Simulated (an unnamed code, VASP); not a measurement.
## BaTe: VASP beside the unnamed code

Wanted: the spread between two codes on one cell, functional and k mesh. The cell is taken from a series of runs on this material, whose earlier steps may have relaxed, scaled, displaced or heated it; both programs get it as it stands.

Method: plane waves, with VASP 6.6.1 beside it; PBE, in the unnamed code.

### Step 1. The structure

Symmetry: Fm-3m, No. 225, cubic system. Conventional cell: a = 6.986 Å, b = 6.986 Å, c = 6.986 Å, α = 90.00°, β = 90.00°, γ = 90.00°. Ba has 6 Te at 3.49 Å nearest. Nearest to Te lie 6 Ba at 3.49 Å. Farther neighbours and most contacts between anions are not listed.

### Step 2. The unnamed code: G0W0 gap, PBE

The unnamed code runs on its default PAW (the set named soft_2) files.

Quasiparticle shifts depend on high empty states and on the cores, so they are the hardest test of two PAW sets.

The input, input.yaml:

```yaml
crystal:
  lattice:
    - [0.0, 3.493, 3.493]
    - [3.493, 0.0, 3.493]
    - [3.493, 3.493, 0.0]
  atoms:
    - { symbol: Ba, position: [0.0, 0.0, 0.0] }
    - { symbol: Te, position: [0.5, 0.5, 0.5] }
kpoints:
  mp_grid: { grid: [2, 2, 2] }
hamiltonian:
  xc: pbe
scf:
  occupations: { method: fixed }
gw:
  n_empty_bands: 56
  ecut_chi: 114.29
  qp_bands: [v2, c2]
  qp_kpoints: [[0.0, 0.0, 0.0], [0.5, 0.5, 0.0]]
  screening: { model: contour_deformation }
```

Command:

```console
$ dft run input.yaml --threads 1 --pin off --max-ram 1382MiB --backend cpu --events-out ev --progress --plain --runs-dir out
```

Numbers of over 12 decimals in the logs are rounded to 6 here.

Log:

```text
Engine: dft, aarch64-unknown-linux-gnu
Pseudopotentials: kind: paw
Pseudopotential: Ba, paw, valence charge 10, recommended cutoff 420 eV (normal), Ba.paw
Pseudopotential: Te, paw, valence charge 16, recommended cutoff 420 eV (normal), Te.paw
Functional definition: PBE
  parameter kappa = 0.804
  parameter beta = 0.066725
  exchange = pbe_x(kappa = kappa, mu = beta*pi^2/3)
  correlation = pbe_c(beta = beta)
Crystal: 2 atoms, lattice volume = 85.237 Å³
Basis set: ecut = 420 eV, 1687 PW (Γ)
Bands: 17, of which v1, the nominal top of the filled ones, is band 13 counted from 1 (12 counted from 0)
Symmetry: 48 space group operations
Space group: Fm-3m (ITA 225), of the structure as read, at distance tolerance 4.4e-5 Å
k-points: 3 of 8
Non-local potential: Ba, projectors of the file, l = 0: 3, l = 1: 2, l = 2: 2, l = 3: 2
Non-local potential: Te, projectors of the file, l = 0: 2, l = 1: 2, l = 2: 2, l = 3: 2
PAW form: soft (Blöchl's): semilocal exchange-correlation on the pseudo side does not see the compensation charge
PAW one-centre angular grid: Ba, 194 points (default); XC on 64 Gauss nodes
PAW one-centre angular grid: Te, 590 points (default); XC on 64 Gauss nodes
Initial density: superposition of atomic densities (neutral atoms: chi_scale 0, normalization atom), corrected by the library's trained network
Initial wavefunctions: pseudopotential atomic-orbital guess
Functional: x = pbe(κ = 0.804, μ = 0.219515), c = pbe(β = 0.066725)
SCF iter   1: F=—  HF=-12932.713232 eV  |F-HF|=—  |Δ(HF+E_count)|=         —  Δρ=3.58e-3  dr2=3.32e-2  ethr=1.77e-3  ⟨swp⟩=5.7  Hψ=247  notcnv=0  defer=2
preconditioner: auto → none  [insulator: Δε(μ)=1.562 eV  Ē_g=11.207 eV  n_scr=14 (ndim 8)  ℏωp=15.0 eV  f_vac=0.011  ε∞_Penn≈2.8]
SCF iter   2: F=—  HF=-12932.704498 eV  |F-HF|=—  |Δ(HF+E_count)|=   8.73e-3  Δρ=1.15e-3  dr2=1.34e-3  ethr=1.28e-4  ⟨swp⟩=2.7  Hψ=97  notcnv=0  defer=6
SCF iter   3: F=—  HF=-12932.704547 eV  |F-HF|=—  |Δ(HF+E_count)|=   4.89e-5  Δρ=4.91e-4  dr2=2.97e-4  ethr=5.15e-6  ⟨swp⟩=2.3  Hψ=98  notcnv=0  defer=5
SCF iter   4: F=—  HF=-12932.704748 eV  |F-HF|=—  |Δ(HF+E_count)|=   2.01e-4  Δρ=2.23e-4  dr2=6.53e-5  ethr=1.14e-6  ⟨swp⟩=2.0  Hψ=67  notcnv=0  defer=5
SCF iter   5: F=—  HF=-12932.704792 eV  |F-HF|=—  |Δ(HF+E_count)|=   4.46e-5  Δρ=4.78e-5  dr2=3.23e-6  ethr=2.51e-7  ⟨swp⟩=2.7  Hψ=84  notcnv=0  defer=2
SCF iter   6: F=-12932.704795 eV  HF=-12932.704795 eV  |F-HF|=4.90e-8  |Δ(HF+E_count)|=   2.89e-6  Δρ=5.41e-6  dr2=4.22e-8  ethr=3.85e-10  ⟨swp⟩=5.7  Hψ=269  notcnv=0
SCF 1 converged in 6 iterations: F = -12932.704795 eV  dr2 = 4.22e-8
  greatest PAW one-centre occupation: 0.998 electrons in one spin orbital (limit 2), on the Te atom at site 1 (counted from 0), in its partial waves of l = 2
NSCF: frozen V_eff on 3 k-points
G₀W₀ screening: q 1/3
[... further progress lines ...]
NSCF: frozen V_eff on 1 k-points
NSCF: frozen V_eff on 1 k-points
SCF converged after 6 iterations
Free energy (F): -12932.704795 eV
Harris-Foulkes:  -12932.704795 eV  (|F-HF|=4.90e-8)
Internal energy: -12932.704795 eV  (E = F + TS)
E sigma→0 (E₀):  -12932.704795 eV
Fermi energy:    6.617544 eV
--- Per-component energies (eV) ---
  E_band       = -327.434054
  E_kinetic    = 351.308443
  E_local      = -1846.660688  (includes V_loc(G=0)·N_el)
  E_nonlocal   = -252.781472
  E_hartree    = 1039.770340
  E_xc         = -293.808143
  E_vxc        = -241.648072  (∫ρ·V_xc dr)
  E_paw        = -9888.976859  (= ΣΔE_a)
  E_vpaw       = -417.189088  (= ΣTr[D̂ρ^β])
  E_aug_tail   = -0.000176  (compensation charges beyond the density's cutoff)
  E_ewald      = -2041.556240
  E_smearing   = -0.000000  (= −TS)
  E_closure    = -0.000000  (closes the sum)
  Σ components = -12932.704795   (vs F -12932.704795, Δ=0.00e0)
--- Band table (eV) ---
  k-point 0: bands = [... 9 lower, -2.8319, 6.6175, 6.6175, 6.6175, 9.4691, 9.4691, 9.4691, 9.5641]
  k-point 1: bands = [... 9 lower, -2.0959, 4.3844, 5.5062, 5.5062, 10.6880, 11.3350, 11.4247, 11.4247]
  k-point 2: bands = [... 9 lower, -2.6177, 5.5144, 6.2517, 6.2517, 8.0774, 10.9734, 11.2540, 12.1594]
--- G₀W₀: contour deformation, 6 samples at zero and on the imaginary axis and 1 off it, 8 q-points, 56 empty bands' worth ---
  eigenvalues of the whole cell's RPA ε∞ on this k-mesh (on a slab, of 1 + 4πα/V) = 12.1593, 12.1593, 12.1593; static W/v taken at q = 0 is 0.082242
  bands read: the sum over 69 bands ends inside a degenerate multiplet in 1 slot, whose members it reads at an even weight; the widest, k=0: bands 69 to 70 (counted from 1) at 1/2 each
    ik  band        ε_KS         Σx   Σc(E_QP)       V_xc       Z   E_QP_lin       E_QP  E_QP is
     0    12      6.6175   -16.0364     2.3972   -13.3431  0.7517     6.3194     6.3215  root
     0    13      6.6175   -16.0364     2.3972   -13.3431  0.7517     6.3194     6.3215  root
     0    14      9.4691    -5.0665    -3.9616    -9.5193  0.7662     9.9669     9.9603  root
     0    15      9.4691    -5.0665    -3.9616    -9.5193  0.7662     9.9669     9.9603  root
     2    12      6.2517   -15.8361     2.4263   -13.0473  0.7506     5.8858     5.8891  root
     2    13      6.2517   -15.8361     2.4263   -13.0473  0.7506     5.8858     5.8891  root
     2    14      8.0774    -4.3953    -3.6656    -8.3183  0.7722     8.3364     8.3348  root
     2    15     10.9734    -7.1874    -4.0694   -12.1307  0.7606    11.8718    11.8473  root
```

The job ended after 2.9 s (1 thread of Arm Neoverse V1, shared host; peak memory 0.31 GiB).

### Step 3. VASP: G0W0 gap, PBE

The same cell, functional and mesh now go to VASP, with its own data sets.

Lines of VASP's logs that name or quote its potential files are left out.

The run reads the wave functions of an earlier VASP run, which isn't shown here.

The input, INCAR:

```
SYSTEM = BaTe
PREC = Accurate
ENCUT = 300
ISMEAR = 0
SIGMA = 0.01
LREAL = .FALSE.
GGA = PE
NBANDS = 64
ALGO = EVGW0
NELMGW = 1
ENCUTGW = 114.29
NOMEGA = 64
PRECFOCK = Fast
NBANDSGW = 16
LWAVE = .FALSE.
LCHARG = .FALSE.
```

The input, POSCAR:

```
BaTe
1.0
    0.0000000000      3.4930000000      3.4930000000
    3.4930000000      0.0000000000      3.4930000000
    3.4930000000      3.4930000000      0.0000000000
Ba Te
1 1
Direct
    0.0000000000      0.0000000000      0.0000000000
    0.5000000000      0.5000000000      0.5000000000
```

The input, KPOINTS:

```
Automatic mesh
0
Gamma
2 2 2
0 0 0
```

The projector-augmented-wave data sets are Ba_sv_GW and Te_GW (PBE family, release 64).

Command:

```console
$ export OMP_NUM_THREADS=4
$ mpirun -np 1 vasp_std
```

Log:

```text
[banner, memory and clock lines left out]
running    1 mpi-ranks, on    1 nodes
 distrk:  each k-point on    1 cores,    1 groups
 distr:  one band on    1 cores,    1 groups
 Offloading initialized ...    1 GPUs detected
 POSCAR found type information on POSCAR BaTe
 POSCAR found :  2 types and       2 ions
|                                                                             |
|           W    W    AA    RRRRR   N    N  II  N    N   GGGG   !!!           |
|           W    W   A  A   R    R  NN   N  II  NN   N  G    G  !!!           |
|           W    W  A    A  R    R  N N  N  II  N N  N  G       !!!           |
|           W WW W  AAAAAA  RRRRR   N  N N  II  N  N N  G  GGG   !            |
|           WW  WW  A    A  R   R   N   NN  II  N   NN  G    G                |
|           W    W  A    A  R    R  N    N  II  N    N   GGGG   !!!           |
|                                                                             |
|     The default for ENCUTGWSOFT is different in this version of VASP.       |
|     please manually set ENCUTGWSOFT =114.29 in the INCAR file.              |
|                                                                             |

 LDA part: xc-table for (Slater+PW92), standard interpolation
 found WAVECAR, reading the header
 POSCAR, INCAR and KPOINTS ok, starting setup
 FFT: planning ... GRIDC
 FFT: planning ... GRID_SOFT
 FFT: planning ... GRID
 reading WAVECAR
 the WAVECAR file was read successfully
 initial charge from wavefunction

 The Fermi energy was updated, please check that it is located mid-gap
 values below the HOMO (VB) or above the LUMO (CB) will cause erroneous energies
 E-fermi :   4.3957

 calculate exact exchange contribution
 the WAVEDER file was read successfully
energies w=
    0.000    0.000    0.646    0.000    1.290    0.000    1.931    0.000
    2.568    0.000    3.199    0.000    3.824    0.000    4.442    0.000
    5.052    0.000    5.654    0.000    6.248    0.000    6.833    0.000
    7.411    0.000    7.980    0.000    8.543    0.000    9.099    0.000
    9.649    0.000   10.194    0.000   10.735    0.000   11.273    0.000
   11.809    0.000   12.344    0.000   12.880    0.000   13.417    0.000
   13.957    0.000   14.501    0.000   15.051    0.000   15.609    0.000
   16.175    0.000   16.753    0.000   17.343    0.000   17.948    0.000
   18.572    0.000   19.215    0.000   19.881    0.000   20.574    0.000
   21.298    0.000   22.055    0.000   22.852    0.000   23.694    0.000
   24.587    0.000   25.539    0.000   26.558    0.000   27.655    0.000
   28.842    0.000   30.135    0.000   31.550    0.000   33.110    0.000
   34.841    0.000   36.778    0.000   38.964    0.000   41.452    0.000
   44.314    0.000   47.645    0.000   51.574    0.000   56.279    0.000
   62.017    0.000   69.168    0.000   78.323    0.000   90.450    0.000
  107.257    0.000  132.055    0.000  172.235    0.000  248.338    0.000
 responsefunction array rank=     259
 LDA part: xc-table for (Slater+PW92), standard interpolation

 allocating  64 responsefunctions rank=   259
 shmem allocating  64 responsefunctions rank=   259
 response function shared by NCSHMEM nodes    1
 Doing            64  frequencies on each core in blocks of            64
NQ=   1    0.0000    0.0000    0.0000,
|.........|.........|.........|.........|.........|.........|.........|.........
 performed         13000 updates of chi_q(r,r)
 total number of BLAS operations          7.14 Gflops
NQ=   2    0.5000    0.0000    0.0000,
|.........|.........|.........|.........|.........|.........|.........|.........
 performed         36000 updates of chi_q(r,r)
 total number of BLAS operations         18.18 Gflops
NQ=   3    0.5000    0.5000    0.0000,
|.........|.........|.........|.........|.........|.........|.........|.........
 performed         57000 updates of chi_q(r,r)
 total number of BLAS operations         27.28 Gflops
 resolving degeneracies of screened two electron integrals

 calculate QP shifts <psi_nk| G(iteration)W_0 |psi_nk>: iteration 1
 entering main loop
```

From OUTCAR (step 3):

```text
ion  position               nearest neighbor table
   1  0.000  0.000  0.000-
   2  0.500  0.500  0.500-

  LATTYP: Found a face centered cubic cell.
 ALAT       =     6.9860000000

 Subroutine GETGRP returns: Found 48 space group operations
 (whereof 48 operations were pure point group operations)

The static configuration has the point symmetry O_h .

 Found      3 irreducible k-points:

   k-points           NKPTS =      3   k-points in BZ     NKDIM =      8   number of bands    NBANDS=     64

   dimension x,y,z NGX =    28 NGY =   28 NGZ =   28
   dimension x,y,z NGXF=    56 NGYF=   56 NGZF=   56

   ENCUT  =  300.0 eV  22.05 Ry    4.70 a.u.   6.98  6.98  6.98*2*pi/ulx,y,z

   NELECT =      16.0000    total number of electrons

  energy-cutoff  :      300.00
  volume of cell :       85.24
      direct lattice vectors                 reciprocal lattice vectors
     0.000000000  3.493000000  3.493000000    -0.143143430  0.143143430  0.143143430
     3.493000000  0.000000000  3.493000000     0.143143430 -0.143143430  0.143143430
     3.493000000  3.493000000  0.000000000     0.143143430  0.143143430 -0.143143430

 k-points in reciprocal lattice and weights: Automatic mesh
   0.00000000  0.00000000  0.00000000       0.125
   0.50000000  0.00000000  0.00000000       0.500
   0.50000000  0.50000000  0.00000000       0.375

 E-fermi :   4.3957

 QP shifts <psi_nk| G(iteration)W_0 |psi_nk>: iteration 1
 for sc-GW calculations column KS-energies equals QP-energies in previous step
 and V_xc(KS)=  KS-energies - (<T + V_ion + V_H > + <T+V_H+V_ion>^1  + <V_x>^1)
 k-point   1 :       0.0000    0.0000    0.0000
  band No.  KS-energies  QP-energies   sigma(KS)   V_xc(KS)     V^pw_x(r,r')   Z            occupation Imag(sigma)
    ...
      5      -5.7727      -6.1738     -11.6104     -11.0439     -17.1335       0.7081       2.0000       1.0144
      6       3.6706       3.3263     -10.9272     -10.4686     -13.1499       0.7507       2.0000       0.1099
      7       3.6706       3.3263     -10.9272     -10.4686     -13.1499       0.7507       2.0000       0.1099
      8       3.6706       3.3263     -10.9272     -10.4686     -13.1499       0.7507       2.0000       0.1099
      9       6.5140       7.0087      -7.6528      -8.3048      -3.8506       0.7588       0.0000      -0.1267
     10       6.5140       7.0087      -7.6528      -8.3048      -3.8506       0.7588       0.0000      -0.1267
     11       6.5140       7.0087      -7.6528      -8.3048      -3.8506       0.7588       0.0000      -0.1267
     12       6.6137       6.9884      -6.9464      -7.4347      -3.1825       0.7673       0.0000      -0.1271
    ...

 k-point   2 :       0.5000    0.0000    0.0000
  band No.  KS-energies  QP-energies   sigma(KS)   V_xc(KS)     V^pw_x(r,r')   Z            occupation Imag(sigma)
    ...
      5      -5.0363      -5.3638     -12.4021     -11.9397     -17.4516       0.7083       2.0000       0.8284
      6       1.4326       0.8515      -9.7019      -8.9121     -11.9466       0.7357       2.0000       0.1294
      7       2.5566       2.1416     -10.4622      -9.9024     -12.7118       0.7413       2.0000       0.1177
      8       2.5566       2.1416     -10.4622      -9.9024     -12.7118       0.7413       2.0000       0.1177
      9       7.7332       8.0040      -6.7186      -7.0775      -2.9148       0.7545       0.0000      -0.1340
     10       8.3844       9.0365      -8.3876      -9.2652      -4.2402       0.7431       0.0000      -0.1836
     11       8.4728       9.2469      -8.4632      -9.5046      -4.1587       0.7432       0.0000      -0.1893
     12       8.4728       9.2469      -8.4632      -9.5046      -4.1587       0.7432       0.0000      -0.1893
    ...

 k-point   3 :       0.5000    0.5000    0.0000
  band No.  KS-energies  QP-energies   sigma(KS)   V_xc(KS)     V^pw_x(r,r')   Z            occupation Imag(sigma)
    ...
      5      -5.5576      -5.8942     -11.7156     -11.2522     -17.2423       0.7264       2.0000       0.9957
      6       2.5634       2.0527     -10.4890      -9.8016     -12.7165       0.7431       2.0000       0.1142
      7       3.3032       2.8954     -10.8323     -10.2911     -13.0633       0.7535       2.0000       0.1088
      8       3.3032       2.8954     -10.8323     -10.2911     -13.0633       0.7535       2.0000       0.1088
      9       5.1208       5.3837      -7.0892      -7.4339      -3.5102       0.7627       0.0000      -0.1132
     10       8.0198       8.8842      -9.0123     -10.1714      -5.2298       0.7457       0.0000      -0.1345
     11       8.3007       8.8120      -7.5582      -8.2357      -3.6208       0.7547       0.0000      -0.1432
     12       9.2081      10.2188      -9.0663     -10.4219      -5.0405       0.7456       0.0000      -0.1530
    ...
```

### Step 4. Comparison

Known differences besides the potentials themselves: fixed occupations in the unnamed code, narrow Gaussian smearing in VASP; the data sets hold 26 valence electrons in the unnamed code (on its default PAW (the set named soft_2) files) and 16 in VASP; the cutoff is 420 eV in the unnamed code and 300 eV in VASP; VASP leaves aspherical gradient terms in its spheres out (LASPH is not set), the unnamed code keeps them; the unnamed code integrates over frequency by contour deformation, VASP on a grid of NOMEGA points; the unnamed code's G0W0 levels solve the quasiparticle equation, VASP's are linearised. Total energies have different zeros and are not compared.

Both answers:

| quantity | unnamed code | VASP | difference |
| --- | --- | --- | --- |
| G0W0 gap on the mesh (eV) | 2.01 | 2.06 | -0.04 |
| Kohn-Sham gap under it (eV) | 1.46 | 1.45 | +0.01 |

### Step 5. Outcome

```json
{
  "difference in G0W0 gap on the mesh (G0W0 gap, PBE)": "-0.044 eV"
}
```

**Reading.** The difference in G0W0 gap on the mesh is -0.044 eV (G0W0 gap, PBE). The data sets hold unlike numbers of valence electrons (26 in the unnamed code and 16 in VASP), so part of the differences may come from the potentials. How closely two codes agree says nothing of how well the functional describes the real material.

### Correction: the frequency grid was too coarse

The frequency grid of VASP's run of step 3 drew no warning, which doesn't mean that it is fine enough. With NOMEGA = 64 and the range left to VASP, the grid reaches 248 eV, and near 10 eV its points lie 0.55 eV apart. A coarse grid also brings a wide broadening, because the default CSHIFT goes as OMEGAMAX/NOMEGA, and that shifts the quasiparticle levels.

The cure is more frequencies, with the end of the grid's dense part (OMEGAMAX) set by hand. CSHIFT is fixed as well, or the broadening would change with every grid. After a fresh ground state and empty bands, the GW step runs with these changes:

```diff
-NOMEGA = 64
+NOMEGA = 384
+MAXMEM = 1400
+OMEGAMAX = 30
+CSHIFT = 0.2
```

MAXMEM only caps each rank's memory. Started by `mpirun -np 8 vasp_std`, it gives these band edges in OUTCAR:

```text
 k-point   1 :       0.0000    0.0000    0.0000
  band No.  KS-energies  QP-energies   sigma(KS)   V_xc(KS)     V^pw_x(r,r')   Z            occupation Imag(sigma)
    ...
      8       3.6706       3.3469     -10.9031     -10.4686     -13.1499       0.7449       2.0000       0.0481
    ...
 k-point   3 :       0.5000    0.5000    0.0000
  band No.  KS-energies  QP-energies   sigma(KS)   V_xc(KS)     V^pw_x(r,r')   Z            occupation Imag(sigma)
    ...
      9       5.1208       5.3709      -7.1060      -7.4339      -3.5102       0.7629       0.0000      -0.0517
```

One finer run alone wouldn't show convergence, so it is part of a series:

| run | NOMEGA | OMEGAMAX (eV) | CSHIFT (eV) | spacing near 10 eV (eV) | gap (eV) |
| --- | --- | --- | --- | --- | --- |
| first run | 64 | default | default | 0.55 | 2.057 |
| the same again | 64 | default | default | 0.55 | 2.057 |
| test | 192 | 30 | 0.4 | 0.30 | 2.046 |
| test | 192 | 30 | 0.2 | 0.30 | 2.024 |
| rerun | 384 | 30 | 0.2 | 0.15 | 2.024 |

Doubling the grid from 192 to 384 points moves the gap by under 1 meV. Halving the broadening from 0.4 to 0.2 eV moves it by 22 meV. So the frequency integration is now good to about 0.02 eV. The first run was on 1 × NVIDIA H100 80GB HBM3 (shared with other runs) with 1 MPI rank × 4 threads of AMD EPYC 7R13 (Zen 3), shared host. The new runs used another build of VASP 6.6.1, on 8 MPI ranks of AMD EPYC (Zen 3) in a virtual machine, shared host.

The quasiparticle gap on this mesh is 2.02 eV, not 2.06 eV: the first grid put it 0.03 eV (2 %) too high. The GW correction to the starting gap is +0.57 eV in place of +0.61 eV. The smallest direct gap goes from 2.49 to 2.45 eV. Anything else that rests on VASP's first quasiparticle levels still carries the first grid's error. Convergence in the bands, the response cutoff and the k mesh is a separate matter, which this test doesn't settle.

Beside the unnamed code, whose run is unchanged:

| quantity (eV) | unnamed code | VASP, first | VASP, rerun | difference, first | difference, rerun |
| --- | --- | --- | --- | --- | --- |
| G0W0 gap | 2.01 | 2.06 | 2.02 | -0.04 | -0.01 |

The two programs' G0W0 gaps were 0.04 eV apart, and now are 0.01 eV apart. Most of the first difference came from VASP's frequency grid.

[Lines on the potential files, build, host, timing and source positions are cut from VASP's logs without a mark.]

[Logs are printed without paths, hosts, clocks, repeated set-up lines and the standing remarks that a program may print on its own settings, such as how far it seeks lower states.]

[Hosts, paths, dates, database ids (printed as entryN), source tags and the programs' standing remarks are cut or masked in the printed files.]

[VASP runs that did not converge can be left out without a line of their own.]
